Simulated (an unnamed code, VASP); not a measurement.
## V2CO2 in two plane-wave programs

Aim: how closely do two programs agree when they are given the same cell, functional and k mesh? The structure shown is the end of the unnamed-code relaxation below.

Main program and level: unnamed code; plane waves, with VASP 6.6.1 beside it; single point at PBEsol.

### 1. The starting structure

The cell holds 5 atoms: 1 C, 2 V and 2 O. Its edges and angles: a = 2.865 Å, b = 2.865 Å, c = 32.600 Å, α = 90.0°, β = 90.0°, γ = 120.0°. Vacuum lies along c.

### 2. The unnamed code: relaxation, PBEsol

The unnamed code runs on its PAW soft_1 files.

This run makes the geometry at which the two programs are then compared.

Contents of input.yaml:

```yaml
crystal:
  lattice:
    - [2.8645634507, 0.0, 0.0]
    - [-1.4322817254, 2.4807847191, 0.0]
    - [0.0, 0.0, 32.6]
  atoms:
    - { symbol: C, position: [0.0, 0.0, 0.3067484663] }
    - { symbol: V, position: [0.3333333333, 0.6666666667, 0.3428942423] }
    - { symbol: V, position: [0.6666666667, 0.3333333333, 0.2706026902] }
    - { symbol: O, position: [0.6666666667, 0.3333333333, 0.3739404129] }
    - { symbol: O, position: [0.3333333333, 0.6666666667, 0.2395565196] }
  periodic: [true, true, false]
kpoints:
  mp_grid: { grid: [18, 18, 1] }
hamiltonian:
  xc: pbesol
  pseudopotentials: { kind: paw, paw: { folder: soft_1 }, xc_functional: pbe }
scf:
  occupations: { method: methfessel_paxton, width: 0.2 }
output:
  forces: true
  stress: true
  eigenvalues: true
  write_density: true
  write_potential: true
  elf: true
  volumetric_format: npy
relax:
  adjacent_minimum: "off"
  f_tol: 0.001
  max_steps: 60
  cell: { stress_2d_tol: 0.002 }
```

Run with:

```sh
dft run input.yaml --threads 4 --pin off --max-ram 16384MiB --backend cpu --events-out ev --progress --plain --runs-dir out
```

Some long numbers in the logs are rounded to 6 decimals here.

What it wrote:

```text
Engine: dft, aarch64-unknown-linux-gnu
Pseudopotentials: kind: paw
Pseudopotential: C, paw, valence charge 4, recommended cutoff 420 eV (normal), soft_1/C.paw
Pseudopotential: V, paw, valence charge 13, recommended cutoff 420 eV (normal), soft_1/V.paw
Pseudopotential: O, paw, valence charge 6, recommended cutoff 420 eV (normal), soft_1/O.paw
Functional definition: PBEsol
  exchange = pbesol_x
  correlation = pbesol_c
Crystal: 5 atoms, lattice volume = 231.668 Å³
Basis set: ecut = 420 eV, 4513 PW (Γ), exchange–correlation on 40×40×450 points (8 copies of the dense FFT grid, shifted against one another)
Bands: 26, of which v1, the nominal top of the filled ones, is band 21 counted from 1 (20 counted from 0)
Symmetry: 12 space group operations
Space group: P-3m1 (ITA 164), of the structure as read, at distance tolerance 6.1e-5 Å
k-points: 37 of 324
Non-local potential: C, projectors of the file, l = 0: 2, l = 1: 2, l = 2: 1
Non-local potential: V, projectors of the file, l = 0: 3, l = 1: 2, l = 2: 3, l = 3: 1
Non-local potential: O, projectors of the file, l = 0: 2, l = 1: 2, l = 2: 1
PAW form: soft (Blöchl's): semilocal exchange-correlation on the pseudo side does not see the compensation charge
PAW frozen core: C, regenerated for the run's functional, and the local potential with it (the file was generated under x = pbe(κ = 0.804, μ = 0.219515), c = pbe(β = 0.066725))
PAW frozen core: V, regenerated for the run's functional, and the local potential with it (the file was generated under x = pbe(κ = 0.804, μ = 0.219515), c = pbe(β = 0.066725))
PAW frozen core: O, regenerated for the run's functional, and the local potential with it (the file was generated under x = pbe(κ = 0.804, μ = 0.219515), c = pbe(β = 0.066725))
PAW one-centre angular grid: C, 110 points (default); XC on 64 Gauss nodes
PAW one-centre angular grid: V, 590 points (default); XC on 64 Gauss nodes
PAW one-centre angular grid: O, 110 points (default); XC on 64 Gauss nodes
Initial density: superposition of atomic densities (neutral atoms: chi_scale 0, normalization atom)
Initial wavefunctions: pseudopotential atomic-orbital guess
Functional: x = pbesol(κ = 0.804, μ = 0.123457), c = pbesol(β = 0.046)
SCF iter   1: F=—  HF=-7147.581732 eV  |F-HF|=—  |Δ(HF+E_count)|=         —  Δρ=1.04e-1  dr2=2.83e1  ethr=3.10e-3  ⟨swp⟩=8.8  Hψ=6692  notcnv=0
preconditioner: auto → LDOS  [metal: Δε(μ)=0.090 eV  Ē_g=10.252 eV  σ=0.200 eV  W_gap=0.37  n_scr=20 (ndim 8)  ℏωp=12.4 eV  f_vac=0.765  D(μ)=1.18/eV (n_scr^D=8)  β→1.0]
SCF iter   2: F=—  HF=-7158.411918 eV  |F-HF|=—  |Δ(HF+E_count)|=    1.08e1  S|Δr|=    0.00e0  Δρ=2.61e-1  dr2=1.66e2  ethr=3.10e-3  ⟨swp⟩=7.2  Hψ=3690  notcnv=0  defer=13  recentre
SCF iter   3: F=—  HF=-7142.516503 eV  |F-HF|=—  |Δ(HF+E_count)|=    1.59e1  S|Δr|=    0.00e0  Δρ=4.54e-2  dr2=5.43e0  ethr=3.10e-3  ⟨swp⟩=5.8  Hψ=3761  notcnv=0  defer=4
SCF iter   4: F=—  HF=-7141.656740 eV  |F-HF|=—  |Δ(HF+E_count)|=   8.60e-1  S|Δr|=    0.00e0  Δρ=1.66e-2  dr2=8.63e-1  ethr=3.10e-3  ⟨swp⟩=3.4  Hψ=2241  notcnv=0
SCF iter   5: F=—  HF=-7141.529058 eV  |F-HF|=—  |Δ(HF+E_count)|=   1.28e-1  S|Δr|=    0.00e0  Δρ=5.31e-3  dr2=6.45e-2  ethr=2.05e-3  ⟨swp⟩=2.7  Hψ=1798  notcnv=0
SCF iter   6: F=—  HF=-7141.516681 eV  |F-HF|=—  |Δ(HF+E_count)|=   1.24e-2  S|Δr|=    0.00e0  Δρ=8.89e-4  dr2=9.72e-4  ethr=1.54e-4  ⟨swp⟩=3.8  Hψ=2558  notcnv=0
SCF iter   7: F=—  HF=-7141.516646 eV  |F-HF|=—  |Δ(HF+E_count)|=   3.54e-5  S|Δr|=    0.00e0  Δρ=5.78e-4  dr2=1.04e-3  ethr=2.31e-6  ⟨swp⟩=3.6  Hψ=2190  notcnv=0
SCF iter   8: F=—  HF=-7141.516531 eV  |F-HF|=—  |Δ(HF+E_count)|=   1.15e-4  S|Δr|=    0.00e0  Δρ=1.05e-4  dr2=2.51e-5  ethr=2.31e-6  ⟨swp⟩=3.1  Hψ=1750  notcnv=0
SCF iter   9: F=—  HF=-7141.516504 eV  |F-HF|=—  |Δ(HF+E_count)|=   2.68e-5  S|Δr|=    0.00e0  Δρ=1.88e-5  dr2=4.20e-7  ethr=5.99e-8  ⟨swp⟩=3.6  Hψ=2286  notcnv=0
SCF iter  10: F=-7141.516505 eV  HF=-7141.516505 eV  |F-HF|=1.59e-7  |Δ(HF+E_count)|=   3.66e-7  S|Δr|=    0.00e0  Δρ=3.89e-6  dr2=1.97e-8  ethr=2.38e-10  ⟨swp⟩=24.1  Hψ=13003  notcnv=0
SCF 1 converged in 10 iterations: F = -7141.516505 eV  dr2 = 1.97e-8
  greatest PAW one-centre occupation: 1.000 electrons in one spin orbital (limit 2), on the V atom at site 2 (counted from 0), in its partial waves of l = 0
relax step   1: F+E_penalty+E_count = -7141.51650474 eV  Δ(F+E_penalty+E_count) = +0.000e0 eV  max|allowed force component| = 2.299e-3 eV/Å  Δτ_max = 0.0000 Å  P = -0.005 N/m  Ω = 231.668 Å³  fix = [c, alpha, beta]  reactions: c -0.000 N/m  (10 SCF iters, dr2 threshold 1.00e-7 eV, accepted)
[...]
relax step   4: F+E_penalty+E_count = -7141.51649958 eV  Δ(F+E_penalty+E_count) = -2.214e-6 eV  max|allowed force component| = 5.908e-5 eV/Å  Δτ_max = 0.0000 Å  P = -0.000 N/m  Ω = 231.675 Å³  energy of the carried Pulay correction = -6.169e-6 eV  fix = [c, alpha, beta]  reactions: c -0.000 N/m  (5 SCF iters, dr2 threshold 1.02e-11 eV, accepted)
[...]
relax step   5: F+E_penalty+E_count = -7141.51652395 eV  Δ(F+E_penalty+E_count) = -2.438e-5 eV  max|allowed force component| = 5.474e-5 eV/Å  Δτ_max = 0.0000 Å  P = +0.000 N/m  Ω = 231.675 Å³  fix = [c, alpha, beta]  reactions: c +0.000 N/m  stress off target by 9.27e-5 N/m on what of the cell is left free  SCF on the basis re-selected at this cell (its energy is not comparable with the rows above)  (8 SCF iters)
basis re-selected at this cell: Δ(F+E_penalty+E_count) = -2.438e-5 eV, ΔP = +0.000 N/m vs the last step (what re-selecting the basis moved, of the pressure what is left beyond the Pulay correction that the steps carried, after the strain that the cell walked since its last selection, with what the two solves' SCF thresholds leave and, on support functions, any second-order correction that the steps lacked; it is no m [...]
WARN: The output density's exchange-correlation potential varies sharply where the density is thin. Do not read a vacuum level from v_tot or v_xc, or from such a field of the output density. On a cell that repeats whose density bears no net charge and no dipole along the vacuum's axis use v_es (v_loc + v_h of the components); under efield.dipole_correction with no amplitude use v_es + v_field, which holds any externa [...]
SCF converged after 8 iterations
Stability not checked: this state was not tested for a lower state beside it, because cold or Methfessel-Paxton smearing, or corrected tetrahedra, fill the levels in a way that the test cannot read (fill_not_monotonic; see scf.lower_state_search)
Free energy (F): -7141.516524 eV
Harris-Foulkes:  -7141.516524 eV  (|F-HF|=1.55e-11)
Internal energy: -7141.519351 eV  (E = F + TS)
E sigma→0 (E₀):  -7141.517231 eV
Entropy (-TS):   0.002827 eV (0.565 meV/atom)
Fermi energy:    -6.589468 eV
--- Per-component energies (eV) ---
  E_band       = -1187.474941
  E_kinetic    = 1015.101944
  E_local      = -145582.931532  (includes V_loc(G=0)·N_el)
  E_nonlocal   = 288.564631
  E_hartree    = 72068.094093
  E_xc         = -418.767631
  E_vxc        = -532.349293  (∫ρ·V_xc dr)
  E_paw        = -2603.837406  (= ΣΔE_a)
  E_vpaw       = -512.052475  (= ΣTr[D̂ρ^β])
  E_aug_tail   = 0.003599  (compensation charges beyond the density's cutoff)
  E_ewald      = 68091.861916
  E_core_change = 0.391035  (= ΣΔE_core)
  E_smearing   = 0.002827  (= −TS)
  E_closure    = -0.000000  (closes the sum)
  Σ components = -7141.516524   (vs F -7141.516524, Δ=0.00e0)
--- Forces (eV/Å), atoms counted from 1 ---
  atom   1  C      0.00000000    -0.00000000     0.00000000
  atom   2  V     -0.00000000     0.00000000     0.00005474
  atom   3  V      0.00000000    -0.00000000    -0.00005474
  atom   4  O      0.00000000    -0.00000000    -0.00003376
  atom   5  O     -0.00000000     0.00000000     0.00003376
  max |Σ_I F_I| component: 1.39e-17 eV/Å
--- 2D stress c σ (N/m, compression-positive) ---
        0.000093      -0.000000       0.000000
        0.000000       0.000093      -0.000000
        0.000000      -0.000000       0.000000
  P = ½ c Tr σ = 0.0001 N/m
--- Band table (eV; the first three rows and the last of 37) ---
  k-point 0: bands = [... 17 lower, -8.1718, -7.4425, -7.4425, -7.3458, -7.3458, -6.2460, -6.2224, -6.2224, ... 1 higher]
  k-point 1: bands = [... 17 lower, -8.1045, -8.0269, -7.9146, -7.0408, -6.9042, -6.2822, -6.1868, -6.0529, ... 1 higher]
  k-point 2: bands = [... 17 lower, -8.8281, -8.3950, -8.0085, -7.0475, -6.5957, -6.1251, -5.9889, -5.8084, ... 1 higher]
  k-point 36: bands = [... 17 lower, -10.8517, -10.1723, -10.1723, -6.3384, -6.0844, -6.0844, -4.9336, -4.9336, ... 1 higher]
--- Relaxed structure (4 steps of the walk, 4 accepted, 1 SCFs on fresh bases) ---
  F+E_penalty+E_count = -7141.51652395 eV   max|allowed force component| = 5.474e-5 eV/Å   (the final SCF, on the basis selected at the relaxed cell)
  cell:  # Å, volume = 231.6754 Å³
    - [2.864612, 2.8867900313009033e-11, 0]
    - [-1.432306, 2.480827, 0]
    - [0, 0, 32.6]
  atoms:
    - { symbol: C, position: [0, 0, 0.30674846626] }
    - { symbol: V, position: [0.333333, 0.666667, 0.342889] }
    - { symbol: V, position: [0.666667, 0.333333, 0.270608] }
    - { symbol: O, position: [0.666667, 0.333333, 0.373931] }
    - { symbol: O, position: [0.333333, 0.666667, 0.239565] }
```

Elapsed: 30 s, on 4 threads of Arm Neoverse V1, shared host; peak memory 0.66 GiB.

### 3. VASP: single point, PBEsol

The same cell, functional, mesh and smearing now go to VASP, with its own data sets.

Lines of VASP's logs that name or quote its potential files are left out.

Contents of INCAR:

```
SYSTEM = V2CO2
PREC = Accurate
ENCUT = 520
EDIFF = 1E-06
NELM = 120
ISMEAR = 1
SIGMA = 0.2
LREAL = .FALSE.
ALGO = Normal
GGA = PS
NBANDS = 27
LASPH = .TRUE.
LORBIT = 11
LWAVE = .FALSE.
LCHARG = .FALSE.
ISIF = 2
LDIPOL = .TRUE.
IDIPOL = 3
DIPOL = 0.5 0.5 0.307
LVHAR = .TRUE.
GGA_COMPAT = .FALSE.
NELMDL = -8
KPAR = 2
```

Contents of POSCAR:

```
V2CO2
1.0
    2.8646122498      0.0000000000      0.0000000000
   -1.4323061249      2.4808269803      0.0000000000
    0.0000000000      0.0000000000     32.6000000000
C V O
1 2 2
Direct
    0.0000000000      0.0000000000      0.3067484663
    0.3333333333      0.6666666667      0.3428885828
    0.6666666667      0.3333333333      0.2706083498
    0.6666666667      0.3333333333      0.3739314977
    0.3333333333      0.6666666667      0.2395654348
```

Contents of KPOINTS:

```
Automatic mesh
0
Gamma
18 18 1
0 0 0
```

Potentials, in the order of the species: C, V_sv and O (PBE family, release 64).

Run with:

```sh
mpirun -np 2 vasp_std
```

What it wrote:

```text
[banner, memory and clock lines left out]
running    2 mpi-ranks, on    1 nodes
 distrk:  each k-point on    1 cores,    2 groups
 distr:  one band on    1 cores,    1 groups

 POSCAR found type information on POSCAR C V O
 POSCAR found :  3 types and       5 ions
|                                                                             |
|               ----> ADVICE to this user running VASP <----                  |
|                                                                             |
|     You enforced a specific xc type in the INCAR file but a different       |
|     [... a line on the potential file left out ...]
|     I HOPE YOU KNOW WHAT YOU ARE DOING!                                     |
|                                                                             |

 LDA part: xc-table for (Slater+PW92), standard interpolation
 POSCAR, INCAR and KPOINTS ok, starting setup
 FFT: planning ... GRIDC
 FFT: planning ... GRID_SOFT
 FFT: planning ... GRID
 WAVECAR not read
 entering main loop
       N       E                     dE             d eps       ncg     rms          rms(c)
DAV:   1     0.455136458595E+03    0.45514E+03   -0.24023E+04  2662   0.131E+03
DAV:   2    -0.103438576935E+02   -0.46548E+03   -0.45643E+03  2432   0.395E+02
DAV:   3    -0.598053245346E+02   -0.49461E+02   -0.48852E+02  2289   0.125E+02
DAV:   4    -0.614158424910E+02   -0.16105E+01   -0.16048E+01  2401   0.229E+01
DAV:   5    -0.614426945134E+02   -0.26852E-01   -0.26802E-01  2471   0.291E+00
DAV:   6    -0.614431680446E+02   -0.47353E-03   -0.47343E-03  2682   0.411E-01
DAV:   7    -0.614431796888E+02   -0.11644E-04   -0.11643E-04  2447   0.517E-02
DAV:   8    -0.614431800713E+02   -0.38248E-06   -0.38275E-06  2399   0.960E-03    0.511E+01
DAV:   9    -0.528796567922E+02    0.85635E+01   -0.16389E+02  2182   0.951E+01    0.280E+01
DAV:  10    -0.534169730176E+02   -0.53732E+00   -0.21431E+02  2524   0.979E+01    0.261E+01
DAV:  11    -0.481603446617E+02    0.52566E+01   -0.11737E+01  2289   0.311E+01    0.914E+00
DAV:  12    -0.469803503149E+02    0.11800E+01   -0.48920E+00  2489   0.170E+01    0.205E+00
DAV:  13    -0.469668421442E+02    0.13508E-01   -0.35610E-01  2176   0.440E+00    0.162E+00
DAV:  14    -0.469544274347E+02    0.12415E-01   -0.23208E-01  2155   0.394E+00    0.251E+00
[...]
DAV:  22    -0.469439699320E+02   -0.99665E-04   -0.64816E-05  2062   0.454E-02    0.891E-03
DAV:  23    -0.469440215897E+02   -0.51658E-04   -0.11485E-05  2035   0.227E-02    0.143E-02
DAV:  24    -0.469440763752E+02   -0.54785E-04   -0.13245E-05  1808   0.307E-02    0.257E-03
DAV:  25    -0.469441060066E+02   -0.29631E-04   -0.34805E-06  1771   0.108E-02    0.526E-03
DAV:  26    -0.469441113269E+02   -0.53203E-05   -0.20482E-06  1338   0.131E-02    0.181E-03
DAV:  27    -0.469441151464E+02   -0.38196E-05   -0.10924E-06  1211   0.503E-03    0.227E-03
DAV:  28    -0.469441163172E+02   -0.11707E-05   -0.32053E-07  1053   0.477E-03    0.139E-03
DAV:  29    -0.469441170740E+02   -0.75683E-06   -0.98726E-08  1053   0.182E-03
   1 F= -.46944117E+02 E0= -.46945069E+02  d E =0.285539E-02
```

Hardware: 2 MPI ranks of Intel Xeon 6975P-C (Granite Rapids), shared host.

Parts of OUTCAR (step 3):

```text
ion  position               nearest neighbor table
   1  0.000  0.000  0.307-   2 2.03   3 2.03   2 2.03   3 2.03   3 2.03   2 2.03
   2  0.333  0.667  0.343-   4 1.94   4 1.94   4 1.94   1 2.03   1 2.03   1 2.03   3 2.88   3 2.88
                             3 2.88
   3  0.667  0.333  0.271-   5 1.94   5 1.94   5 1.94   1 2.03   1 2.03   1 2.03   2 2.88   2 2.88
                             2 2.88
   4  0.667  0.333  0.374-   2 1.94   2 1.94   2 1.94
   5  0.333  0.667  0.240-   3 1.94   3 1.94   3 1.94

  LATTYP: Found a hexagonal cell.
 ALAT       =     2.8646122498
 C/A-ratio  =    11.3802487587

 Subroutine GETGRP returns: Found 12 space group operations
 (whereof  6 operations were pure point group operations)

The static configuration has the point symmetry C_3v.
 The point group associated with its full space group is D_3d.

 Found     37 irreducible k-points:

   k-points           NKPTS =     37   k-points in BZ     NKDIM =     37   number of bands    NBANDS=     27

   dimension x,y,z NGX =    24 NGY =   24 NGZ =  250
   dimension x,y,z NGXF=    48 NGYF=   48 NGZF=  500

   ENCUT  =  520.0 eV  38.22 Ry    6.18 a.u.   5.33  5.33 60.61*2*pi/ulx,y,z

   NELECT =      42.0000    total number of electrons

 k-points in reciprocal lattice and weights: Automatic mesh
   0.00000000  0.00000000  0.00000000       0.003
   0.05555556 -0.00000000  0.00000000       0.019
   0.11111111 -0.00000000  0.00000000       0.019
   0.16666667  0.00000000  0.00000000       0.019
   0.22222222  0.00000000  0.00000000       0.019
   0.27777778  0.00000000  0.00000000       0.019
   0.33333333  0.00000000  0.00000000       0.019
   0.38888889  0.00000000  0.00000000       0.019
   0.44444444  0.00000000  0.00000000       0.019
[...]
0.33333333  0.27777778  0.00000000       0.037
   0.33333333  0.33333333  0.00000000       0.006

 dipolmoment           0.000000      0.000000      0.000001 electrons x Angstroem

 average (electrostatic) potential at core
       1 -58.5359       2 -85.1186       3 -85.1186       4 -79.4194       5 -79.4194

 E-fermi :  -3.6583

 k-point     1 :       0.0000    0.0000    0.0000
  band No.  band energies     occupation
    ...
     18      -5.2374      2.00000
     19      -4.5045      2.00000
     20      -4.5045      2.00000
     21      -4.4155      2.00000
     22      -4.4155      2.00000
     23      -3.3147     -0.03553
     24      -3.2946     -0.02744
     25      -3.2946     -0.02744
     26      -1.6308     -0.00000
     27      -1.3399     -0.00000

 k-point     2 :       0.0556   -0.0000    0.0000
  band No.  band energies     occupation
    ...
     18      -5.1690      2.00000
     19      -5.0900      2.00000
     20      -4.9787      2.00000
     21      -4.1083      2.00658
     22      -3.9715      2.04929
     23      -3.3535     -0.05311
     24      -3.2590     -0.01617
     25      -3.1227     -0.00101
     26      -1.6306     -0.00000
     27      -1.3531     -0.00000

 k-point     3 :       0.1111   -0.0000    0.0000
  band No.  band energies     occupation
    ...
     18      -5.8899      2.00000
     19      -5.4576      2.00000
     20      -5.0690      2.00000
     21      -4.1150      2.00577
     22      -3.6645      1.05189
     23      -3.1970     -0.00525
     24      -3.0604     -0.00020
     25      -2.8780     -0.00000
     26      -1.6275     -0.00000
     27      -1.3557     -0.00000

  Total        0.2181238      0.2181238      0.1096746      0.0000000      0.0000000      0.0000000
  in kB        1.5084596      1.5084596      0.7584670      0.0000000      0.0000000      0.0000000
  external PRESSURE =       1.2584621 kB  Pullay stress =       0.0000000 kB

  energy-cutoff  :      520.00
  volume of cell :      231.68
      direct lattice vectors                 reciprocal lattice vectors
     2.864612250  0.000000000  0.000000000     0.349087385  0.201545696  0.000000000
    -1.432306125  2.480826980  0.000000000     0.000000000  0.403091392  0.000000000
     0.000000000  0.000000000 32.600000000     0.000000000  0.000000000  0.030674847

 POSITION                                       TOTAL-FORCE (eV/Angst)
 -----------------------------------------------------------------------------------
      0.00000      0.00000     10.00000         0.000000      0.000000      0.000000
     -0.00000      1.65388     11.17817        -0.000000      0.000000     -0.009778
      1.43231      0.82694      8.82183         0.000000      0.000000      0.009778
      1.43231      0.82694     12.19017        -0.000000      0.000000      0.045670
     -0.00000      1.65388      7.80983         0.000000      0.000000     -0.045670
 -----------------------------------------------------------------------------------
    total drift:                                0.000000      0.000000     -0.000179

  FREE ENERGIE OF THE ION-ELECTRON SYSTEM (eV)
  ---------------------------------------------------
  free  energy   TOTEN  =       -46.9441170740 eV

  energy  without entropy=      -46.9469724679  energy(sigma->0) =      -46.94506887

 vacuum level on the upper side and lower side of the slab         2.968         2.968

 total charge
# of ion       s       p       d       tot
------------------------------------------
    1        0.903   1.586   0.000   2.489
    2        2.287   6.366   3.108  11.762
    3        2.287   6.366   3.108  11.762
    4        1.578   3.403   0.000   4.981
    5        1.578   3.403   0.000   4.981
--------------------------------------------------
tot          8.632  21.125   6.216  35.974

[... 3 further parts left out ...]
```

This run has no spin polarisation, so a moment on V, if there is one, isn't seen.

### 4. Differences

Known differences besides the potentials themselves: the unnamed code cuts the interaction across the vacuum, VASP repeats the sheet with a dipole correction; the cutoff is 420 eV in the unnamed code and 520 eV in VASP; the unnamed code makes its cores anew for this functional, VASP keeps those of its PBE data sets. Total energies have different zeros and are not compared.

At this near-relaxed geometry the largest component of a force difference is 46 meV/Å. With vacuum in the cell, a pressure given here is an average over mostly empty space and none of the material.

### 5. Results

```json
{
  "r.m.s. force difference (single point, PBEsol)": "17 meV/Å"
}
```

The r.m.s. force difference is 17 meV/Å (single point, PBEsol), beyond the 12 meV/Å picked in this series as the mark of a large difference. What causes the difference of the single point, PBEsol pair stays open here. 1 further run of this series is not shown here. How closely two codes agree says nothing of how well the functional describes the real material.

[Lines on the potential files, build, host, timing and source positions are cut from VASP's logs without a mark.]

[Logs are printed without paths, hosts, clocks, repeated set-up lines and the standing remarks that a program may print on its own settings, such as how far it seeks lower states.]

[Hosts, paths, dates, database ids (printed as entryN), source tags and the programs' standing remarks are cut or masked in the printed files.]
